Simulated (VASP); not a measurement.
# Ce (Fm-3m) in VASP: further runs

The runs below take Ce through single point, with r2SCAN.

All numbers are computed with VASP 6.6.1; they aren't measurements. Logs are shortened: lines on timing, memory, paths and dates and some standing lists are left out, and cuts for length are marked.

## Step 1: The cell of the first run

It takes space group Fm-3m (No. 225, cubic). Conventional cell: a = 4.678 Å, b = 4.678 Å, c = 4.678 Å, α = 90.00°, β = 90.00°, γ = 90.00°. Within 4.4 Å of Ce (site symmetry m-3m) lie 12 Ce at 3.31 Å.

## Step 2: Single point, r2SCAN

File POSCAR:

```
Ce
1.0
    0.0000000000      2.3390384114      2.3390384114
    2.3390384114      0.0000000000      2.3390384114
    2.3390384114      2.3390384114      0.0000000000
Ce
1
Direct
    0.0000000000      0.0000000000      0.0000000000
```

File INCAR.step1:

```
ALGO = Normal
EDIFF = 1E-4
ENCUT = 520
GGA = PE
ISMEAR = 1
LASPH = True
LCHARG = False
LREAL = False
LWAVE = True
NBANDS = 12
NELM = 100
PREC = Accurate
SIGMA = 1.0
```

File INCAR.step2:

```
ALGO = Normal
EDIFF = 1E-6
ENCUT = 520
ISIF = 2
ISMEAR = 1
ISTART = 1
LASPH = True
LCHARG = False
LMIXTAU = True
LREAL = False
LWAVE = False
METAGGA = R2SCAN
NBANDS = 12
NELM = 100
PREC = Accurate
SIGMA = 1.0
```

File KPOINTS:

```
k-points
0
Gamma
  12 12 12
```

Potentials or basis: VASP PAW PBE potentials, release 64 (Ce).

The run is started by

```bash
$ cat potpaw_PBE.64/Ce/POTCAR > POTCAR
$ cp INCAR.step1 INCAR
$ mpirun -np 1 vasp_std > vasp.out
$ cp INCAR.step2 INCAR
$ mpirun -np 1 vasp_std > vasp.out
```

OUTCAR:

```text
EDIFF = 1E-6
   ENCUT = 520
   ISIF = 2
   ISMEAR = 1
   ISTART = 1
   LASPH = True
   LREAL = False
   METAGGA = R2SCAN
   NELM = 100
   PREC = Accurate

 ion  position               nearest neighbor table
   1  0.000  0.000  0.000-

  LATTYP: Found a face centered cubic cell.
 ALAT       =     4.6780768228

  Lattice vectors:

 A1 = (   0.0000000000,   2.3390384114,   2.3390384114)
 A2 = (   2.3390384114,   0.0000000000,   2.3390384114)
 A3 = (   2.3390384114,   2.3390384114,   0.0000000000)

Analysis of symmetry for initial positions (statically):
=====================================================================
 Subroutine PRICEL returns:
 Original cell was already a primitive cell.

 Routine SETGRP: Setting up the symmetry group for a
 face centered cubic supercell.

 Subroutine GETGRP returns: Found 48 space group operations
 (whereof 48 operations were pure point group operations)
 out of a pool of 48 trial point group operations.

The static configuration has the point symmetry O_h .

Analysis of symmetry for dynamics (positions and initial velocities):
=====================================================================
 Subroutine PRICEL returns:
 Original cell was already a primitive cell.

 Routine SETGRP: Setting up the symmetry group for a
 face centered cubic supercell.

 Subroutine GETGRP returns: Found 48 space group operations
 (whereof 48 operations were pure point group operations)
 out of a pool of 48 trial point group operations.

The dynamic configuration has the point symmetry O_h .

 Subroutine INISYM returns: Found 48 space group operations
 (whereof 48 operations are pure point group operations),
 and found     1 'primitive' translations

----------------------------------------------------------------------------------------

                                     Primitive cell

  volume of cell :      25.5942

  direct lattice vectors                    reciprocal lattice vectors
     0.000000000  2.339038411  2.339038411    -0.213763056  0.213763056  0.213763056
     2.339038411  0.000000000  2.339038411     0.213763056 -0.213763056  0.213763056
     2.339038411  2.339038411  0.000000000     0.213763056  0.213763056 -0.213763056

  length of vectors
     3.307899844  3.307899844  3.307899844     0.370248475  0.370248475  0.370248475

  position of ions in fractional coordinates (direct lattice)
     0.000000000  0.000000000  0.000000000

  ion indices of the primitive-cell ions
   primitive index   ion index
                 1           1

[... 79 lines left out ...]
   POTIM  = 0.5000    time-step for ionic-motion
   TEBEG  =    0.0;   TEEND  =   0.0 temperature during run
   PSTRESS=    0.0 pullay stress
   NELECT =      12.0000    total number of electrons
   NUPDOWN=      -1.0000    fix difference up-down
   EMIN   =  10.00;   EMAX   =-10.00  energy-range for DOS
   EFERMI =   0.00;   METHOD = LEGACY
   ISMEAR =     1;   SIGMA  =   1.00  broadening in eV -4-tet -1-fermi 0-gaus
   EFERMI_NEDOS =   21; number of points for ismear=-14 and -15
   IALGO  =     38    algorithm
   IMIX   =      4    mixing-type and parameters
     AMIX     =   0.40;   BMIX     =  1.00
     AMIX_MAG =   1.60;   BMIX_MAG =  1.00
  volume/ion in A,a.u.               =      25.59       172.72
  Fermi-wavevector in a.u.,A,eV,Ry     =   1.271807  2.403367 22.007331  1.617493
  Thomas-Fermi vector in A             =   2.404720
   LORBIT       =      0    0 simple, 1 ext, 2 COOP (PROOUT), +10 PAW based schemes
   METAGGA = R2SCAN    functional components
   LHFCALC =     F    Hartree Fock is set to
   AEXX    =    0.0000 exact exchange contribution
   IVDW    =     0    specifies the selected vdW correction
   LEPSILON=     F    determine dielectric tensor
   LRPA    =     F    only Hartree local field effects (RPA)
 non-spin polarized calculation
 Methfessel and Paxton  Order N= 1 SIGMA  =   1.00
  energy-cutoff  :      520.00
  volume of cell :       25.59
 maximum number of plane-waves:       701
 NGX is ok and might be reduce to    28
   NGX = 13   NGY = 13   NGZ = 13

 number of electron      12.0000000 magnetization

 Free energy of the ion-electron system (eV)
  ---------------------------------------------------
  ext. energy  EPLUGINS =         0.00000000
  ---------------------------------------------------
  free energy    TOTEN  =       -30.60975134 eV

  energy without entropy =      -30.81172719  energy(sigma->0) =      -30.67707662

 E-fermi :   9.9393     XC(G=0): -12.3134

 val. band max:        9.9325457012   @ k =   0.3333   0.1667   0.0833
 cond. band min:       9.9401917633   @ k =  -0.4167   0.2500   0.0000
 fundamental gap:      0.0076460621
 Fermi energy:         9.9392973231

 k-point     1 :       0.0000    0.0000    0.0000
  band No.  band energies     occupation
      1     -26.2114      2.00000
      2      -6.7086      2.00000
      3      -6.7086      2.00000
      4      -6.7086      2.00000
      5       7.1298      2.00052
      6       9.6759      1.42907
      7      10.4463      0.25214
      8      10.4463      0.25214
      9      10.4463      0.25214
     10      11.3871     -0.05980
     11      11.3871     -0.05980
     12      11.3871     -0.05980
[... 331 lines left out ...]
 k-point    24 :      -0.4167    0.1667    0.0000
  band No.  band energies     occupation
      1     -25.5090      2.00000
      2      -9.6647      2.00000
      3      -7.7769      2.00000
      4      -7.2322      2.00000
      5       8.5816      2.06640
      6       9.3644      1.81685
      7      10.5739      0.13013
      8      10.6431      0.07760
      9      10.7783      0.00125
     10      10.8791     -0.03541
     11      11.1172     -0.07019
     12      11.1301     -0.07054

 [... further k-points ...]

------------------------ aborting loop because EDIFF is reached ----------------------------------------

  FORCE on cell =-STRESS in cart. coord.  units (eV):
  Direction    XX          YY          ZZ          XY          YZ          ZX
  --------------------------------------------------------------------------------------
  -------------------------------------------------------------------------------------
  Total       -0.0603043     -0.0603043     -0.0603043      0.0000000      0.0000000     -0.0000000
  in kB       -3.7749990     -3.7749990     -3.7749990      0.0000000      0.0000000     -0.0000000
  external PRESSURE =      -3.7749990 kB  Pullay stress =       0.0000000 kB

 VOLUME and BASIS-vectors are now :
 -----------------------------------------------------------------------------
  energy-cutoff  :      520.00
  volume of cell :       25.59
      direct lattice vectors                 reciprocal lattice vectors
     0.000000000  2.339038411  2.339038411    -0.213763056  0.213763056  0.213763056
     2.339038411  0.000000000  2.339038411     0.213763056 -0.213763056  0.213763056
     2.339038411  2.339038411  0.000000000     0.213763056  0.213763056 -0.213763056

 POSITION                                       TOTAL-FORCE (eV/Angst)
 -----------------------------------------------------------------------------------
      0.00000      0.00000      0.00000        -0.000000     -0.000000     -0.000000
 -----------------------------------------------------------------------------------
    total drift:                                0.000000     -0.000000     -0.000000

  FREE ENERGIE OF THE ION-ELECTRON SYSTEM (eV)
  ---------------------------------------------------
  free  energy   TOTEN  =       -30.6097513389 eV

  energy  without entropy=      -30.8117271855  energy(sigma->0) =      -30.67707662
```

OSZICAR.step1:

```text
N       E                     dE             d eps       ncg     rms          rms(c)
DAV:   1     0.955405468696E+02    0.95541E+02   -0.52064E+03  1728   0.131E+03
DAV:   2     0.150089866147E-01   -0.95526E+02   -0.89489E+02  2252   0.187E+02
DAV:   3    -0.610811273038E+01   -0.61231E+01   -0.58483E+01  1932   0.698E+01
DAV:   4    -0.638927472587E+01   -0.28116E+00   -0.25829E+00  3240   0.111E+01
DAV:   5    -0.639526692669E+01   -0.59922E-02   -0.59758E-02  2712   0.180E+00    0.110E+01
DAV:   6    -0.692277705403E+01   -0.52751E+00   -0.16196E+01  2696   0.251E+01    0.101E+01
DAV:   7    -0.587733641643E+01    0.10454E+01   -0.82893E+00  2864   0.226E+01    0.502E+00
DAV:   8    -0.574066211319E+01    0.13667E+00   -0.91675E-01  2720   0.666E+00    0.442E-01
DAV:   9    -0.574272091538E+01   -0.20588E-02   -0.24869E-02  2820   0.107E+00    0.230E-01
DAV:  10    -0.574349418308E+01   -0.77327E-03   -0.28033E-03  3104   0.336E-01    0.179E-01
DAV:  11    -0.574359383109E+01   -0.99648E-04   -0.91337E-04  3016   0.217E-01
   1 F= -.57435938E+01 E0= -.57794799E+01  d E =0.107658E+00
```

Wall time 74 s (1 thread of Intel Xeon 6975P-C (Granite Rapids), shared host); peak memory 0.19 GiB.

What came out:

```yaml
Free_energy: -30.6098 eV
Pressure: -0.4 GPa
Band_gap_on_the_k_mesh: zero (bands 6 and 7 overlap by 0.52 eV)
```

Caveat: so wide a smearing shifts energies and pressures; the PAW data sets were made with another functional, which shifts forces and pressure a little; spin-orbit coupling is left out, which moves the levels of the heavy elements; semilocal functionals describe open f shells poorly, which spoils levels, moments and volumes. Spin polarisation is off, so any magnetic state and its effect on volume and gap are missing.

## Step 3: Single point, r2SCAN

POSCAR is that of step 2.

File INCAR.step1:

```
PREC = Accurate ; ENCUT = 520
ISMEAR = -1 ; SIGMA = 0.1
LREAL = False ; LASPH = True
NELM = 80 ; NBANDS = 12
GGA = PE ; ALGO = Normal
EDIFF = 1E-4 ; LWAVE = True
LCHARG = False
```

File INCAR.step2:

```
PREC = Accurate ; ENCUT = 520
EDIFF = 1E-6 ; ISMEAR = -1
SIGMA = 0.1 ; LREAL = False
LASPH = True ; NELM = 80
ALGO = Normal ; ISIF = 2
LWAVE = False ; LCHARG = True
METAGGA = R2SCAN ; LMIXTAU = True
LELF = True ; LVHAR = True
NBANDS = 12 ; ISTART = 1
```

File KPOINTS:

```
Automatic mesh
0
Gamma
  15 15 15
```

Potentials or basis: VASP PAW PBE potentials, release 64 (Ce).

The run is started by

```bash
$ cat potpaw_PBE.64/Ce/POTCAR > POTCAR
$ cp INCAR.step1 INCAR
$ mpirun -np 1 vasp_std > vasp.out
$ cp INCAR.step2 INCAR
$ mpirun -np 1 vasp_std > vasp.out
```

Wall time 1.7 min (1 thread of Intel Xeon 6975P-C (Granite Rapids), shared host); peak memory 0.2 GiB.

It converged, with:

```yaml
Free_energy: -30.8621 eV
Pressure: -0.4 GPa
Band_gap_on_the_k_mesh: zero (bands 6 and 7 overlap by 0.51 eV)
```

Levels at points of the mesh, in eV from the Fermi level:
| k point | band 2 | band 3 | band 4 | band 5 | band 6 | band 7 | band 8 | band 9 | band 10 | band 11 |
| --- | --- | --- | --- | --- | --- | --- | --- | --- | --- | --- |
| (0.00, 0.00, 0.00) | -16.69 | -16.69 | -16.69 | -2.83 | -0.34 | 0.44 | 0.44 | 0.44 | 1.42 | 1.42 |

Caveat: the PAW data sets were made with another functional, which shifts forces and pressure a little; spin-orbit coupling is left out, which moves the levels of the heavy elements; semilocal functionals describe open f shells poorly, which spoils levels, moments and volumes.

## Step 4: Single point, r2SCAN

POSCAR is that of step 3.

File INCAR.step1:

```
SYSTEM = Ce
  PREC = Accurate
  ENCUT = 520
  ISMEAR = -1
  SIGMA = 0.1
  LREAL = .False.
  LASPH = .True.
  NELM = 80
  NBANDS = 12
  GGA = PE
  ALGO = Normal
  EDIFF = 1E-4
  LWAVE = .True.
  LCHARG = .False.
```

File INCAR.step2:

```
SYSTEM = Ce
  PREC = Accurate
  ENCUT = 520
  EDIFF = 1E-7
  ISMEAR = -1
  SIGMA = 0.1
  LREAL = .False.
  LASPH = .True.
  NELM = 80
  ALGO = Normal
  ISIF = 2
  LWAVE = .False.
  LCHARG = .False.
  METAGGA = R2SCAN
  LMIXTAU = .True.
  NBANDS = 12
  ISTART = 1
```

File KPOINTS:

```
regular mesh
0
Gamma
  17 17 17
  0 0 0
```

The run is started by

```bash
$ cat potpaw_PBE.64/Ce/POTCAR > POTCAR
$ cp INCAR.step1 INCAR
$ mpirun -np 1 vasp_std > vasp.out
$ cp INCAR.step2 INCAR
$ mpirun -np 1 vasp_std > vasp.out
```

Run time: 2.6 min. Hardware: 1 thread of Intel Xeon 6975P-C (Granite Rapids), shared host; peak memory 0.22 GiB.

The run converged. Its results:

| Property | Result |
| --- | --- |
| Free energy | -30.8611 eV |
| Pressure | -0.3 GPa |
| Band gap on the k mesh | zero (bands 6 and 7 overlap by 0.47 eV) |

Levels at points of the mesh, in eV from the Fermi level:
```tsv
k point	band 4	band 5	band 6	band 7	band 8	band 9
(0.00, 0.00, 0.00)	-16.69	-2.84	-0.35	0.44	0.44	0.44
```

Caveat: the PAW data sets were made with another functional, which shifts forces and pressure a little; spin-orbit coupling is left out, which moves the levels of the heavy elements; semilocal functionals describe open f shells poorly, which spoils levels, moments and volumes. Spin polarisation is off, so any magnetic state and its effect on volume and gap are missing.

## Step 5: Summary

```tsv
k mesh	smearing	gap on the mesh (eV)	pressure (GPa)
12 × 12 × 12	methfessel-paxton 1 eV	none	-0.4
15 × 15 × 15	fermi-dirac 0.1 eV	none	-0.4
17 × 17 × 17	fermi-dirac 0.1 eV	none	-0.3
```

Alike in all rows: task single point; level r2SCAN; potentials or basis VASP PAW PBE potentials, release 64 (Ce); no spin polarisation; cell as given; cutoff (eV) 520.

Caveats: the PAW data sets were made with another functional, which shifts forces and pressure a little; spin-orbit coupling is left out, which moves the levels of the heavy elements; semilocal functionals describe open f shells poorly, which spoils levels, moments and volumes; so wide a smearing shifts energies and pressures (at least some runs).

Absolute energies hang on the potentials; compare differences alone.

The «fundamental gap» in VASP's log is the distance between the sampled levels on either side of the Fermi energy, which even a metal has on a finite mesh.

Checking the settings:

There is a warning in the output of one of the VASP runs behind these results (Ce, r2SCAN, 12×12×12 mesh):

```
Your highest band is occupied at some k-points! Unless you are
performing a calculation for an insulator or semiconductor, without
unoccupied bands, you have included TOO FEW BANDS!! Please increase
the parameter NBANDS in file INCAR to ensure that the highest band
is unoccupied at all k-points. It is always recommended to include
a few unoccupied bands to accelerate the convergence of
molecular-dynamics runs (even for insulators or semiconductors),
since the presence of unoccupied bands improves wavefunction
prediction and helps to suppress 'band-crossings'.
```

With 12 bands the highest one wasn't always empty. A run without an empty band can't tell whether further states should be occupied, and if they should, its results are off.

The run was repeated with this line in the INCAR, and nothing else changed:

```
NBANDS = 18
```

The warning no longer appears.

|  | first run | second run |
| --- | --- | --- |
| energy per atom, σ → 0 (eV) | -30.6771 | -30.6787 |
| pressure (GPa) | -0.38 | -0.82 |

With the change the pressure falls by 0.44 GPa. As far as this setting goes, the second run's values are the better ones. The other settings and the input cell are as before, and weren't tested.

Both runs used VASP 6.6.1, the later one in a build with local bug fixes that don't change this comparison. The second took 80 s on one core of an Intel Xeon 6975P-C, on a shared host.
